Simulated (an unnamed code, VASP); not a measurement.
# Eu3MgB: VASP beside the unnamed code

```
Eu Mg B
1.0
     5.75868    0.00000    0.00000
    -2.87934    4.98717    0.00000
     0.00000    0.00000    3.89213
Eu Mg B
3 1 1
Cartesian
  2.8793 0.0000 0.0000
  -1.4397 2.4936 0.0000
  1.4397 2.4936 0.0000
  0.0000 0.0000 0.0000
  0.0000 0.0000 1.9461
```

Alike in both runs: task single point; functional PBE; k mesh 3 × 3 × 4; occupations gaussian, width 0.1 eV; collinear spin.

```csv
,VASP,unnamed code
version,VASP 6.6.1,unnamed code
potentials or method,"VASP PAW PBE potentials, release 64 (Eu, Mg, B), cutoff 520 eV","scalar-relativistic, plane waves, PAW"
valence electrons in the cell,56,64
```

|  | VASP | unnamed code | unnamed code less VASP |
| --- | --- | --- | --- |
| gap on the k mesh at the Fermi level (eV) | none | none | - |
| pressure (GPa) | 16.4 | 16.2 | -0.14 |
| traceless stress, the component that is largest in VASP (GPa) | -5.32 | -5.43 | -0.104 |
| net moment per atom (μB) | 4.59 | 4.59 | +0.002 |
| size of the moment on the site where the two differ most (μB) | 6.97 | 7.05 | +0.085 |

Site moments also hang on the region over which each program counts them. A gap of «none» marks a metal or a gap that the smearing closes. VASP's potentials hold 56 valence electrons a cell and the unnamed code's 64, so a difference there can come from the potentials and not from the codes.

The k mesh is coarse, so the values compare programs but aren't converged. Spin-orbit coupling is off throughout. Noted on VASP's run: too few bands were computed for a metal, which may touch its energy and stress.

Cost of the runs:

|  | VASP | unnamed code |
| --- | --- | --- |
| wall time | not given | 9.7 s |
| run on | 1 core | 1 thread |
| processor | Intel Xeon 6975P-C (Granite Rapids) | Intel Xeon Platinum 8488C (Sapphire Rapids) |
| launch command | `mpirun -np 1 vasp_std > vasp.out` | `dft run input.yaml --threads 1 --pin off --max-ram 2560MiB --backend cpu --events-out ev --progress --plain --runs-dir out` |

Each time is that of a single run on a shared host, so it is rough. A run may also have computed things that aren't shown. The unnamed code was a development build.

Follow-up:

There is a warning in the output of the VASP run above:

```
Your highest band is occupied at some k-points! Unless you are
performing a calculation for an insulator or semiconductor, without
unoccupied bands, you have included TOO FEW BANDS!! Please increase
the parameter NBANDS in file INCAR to ensure that the highest band
is unoccupied at all k-points. It is always recommended to include
a few unoccupied bands to accelerate the convergence of
molecular-dynamics runs (even for insulators or semiconductors),
since the presence of unoccupied bands improves wavefunction
prediction and helps to suppress 'band-crossings'.
```

With 40 bands the highest one wasn't always empty. A run without an empty band can't tell whether further states should be occupied, and if they should, its results are off.

The run was repeated with this line in the INCAR, and nothing else changed:

```
NBANDS = 56
```

The warning no longer appears.

|  | first run | second run |
| --- | --- | --- |
| energy per atom, σ → 0 (eV) | -7.2112 | -7.2171 |
| pressure (GPa) | 16.38 | 16.38 |
| size of the cell's net moment (μB) | 22.93 | 22.94 |

With the change the energy per atom falls by 0.0059 eV. As far as this setting goes, the second run's values are the better ones. The other settings and the input cell are as before, and weren't tested.

Both runs used VASP 6.6.1, the later one in a build with local bug fixes that don't change this comparison.
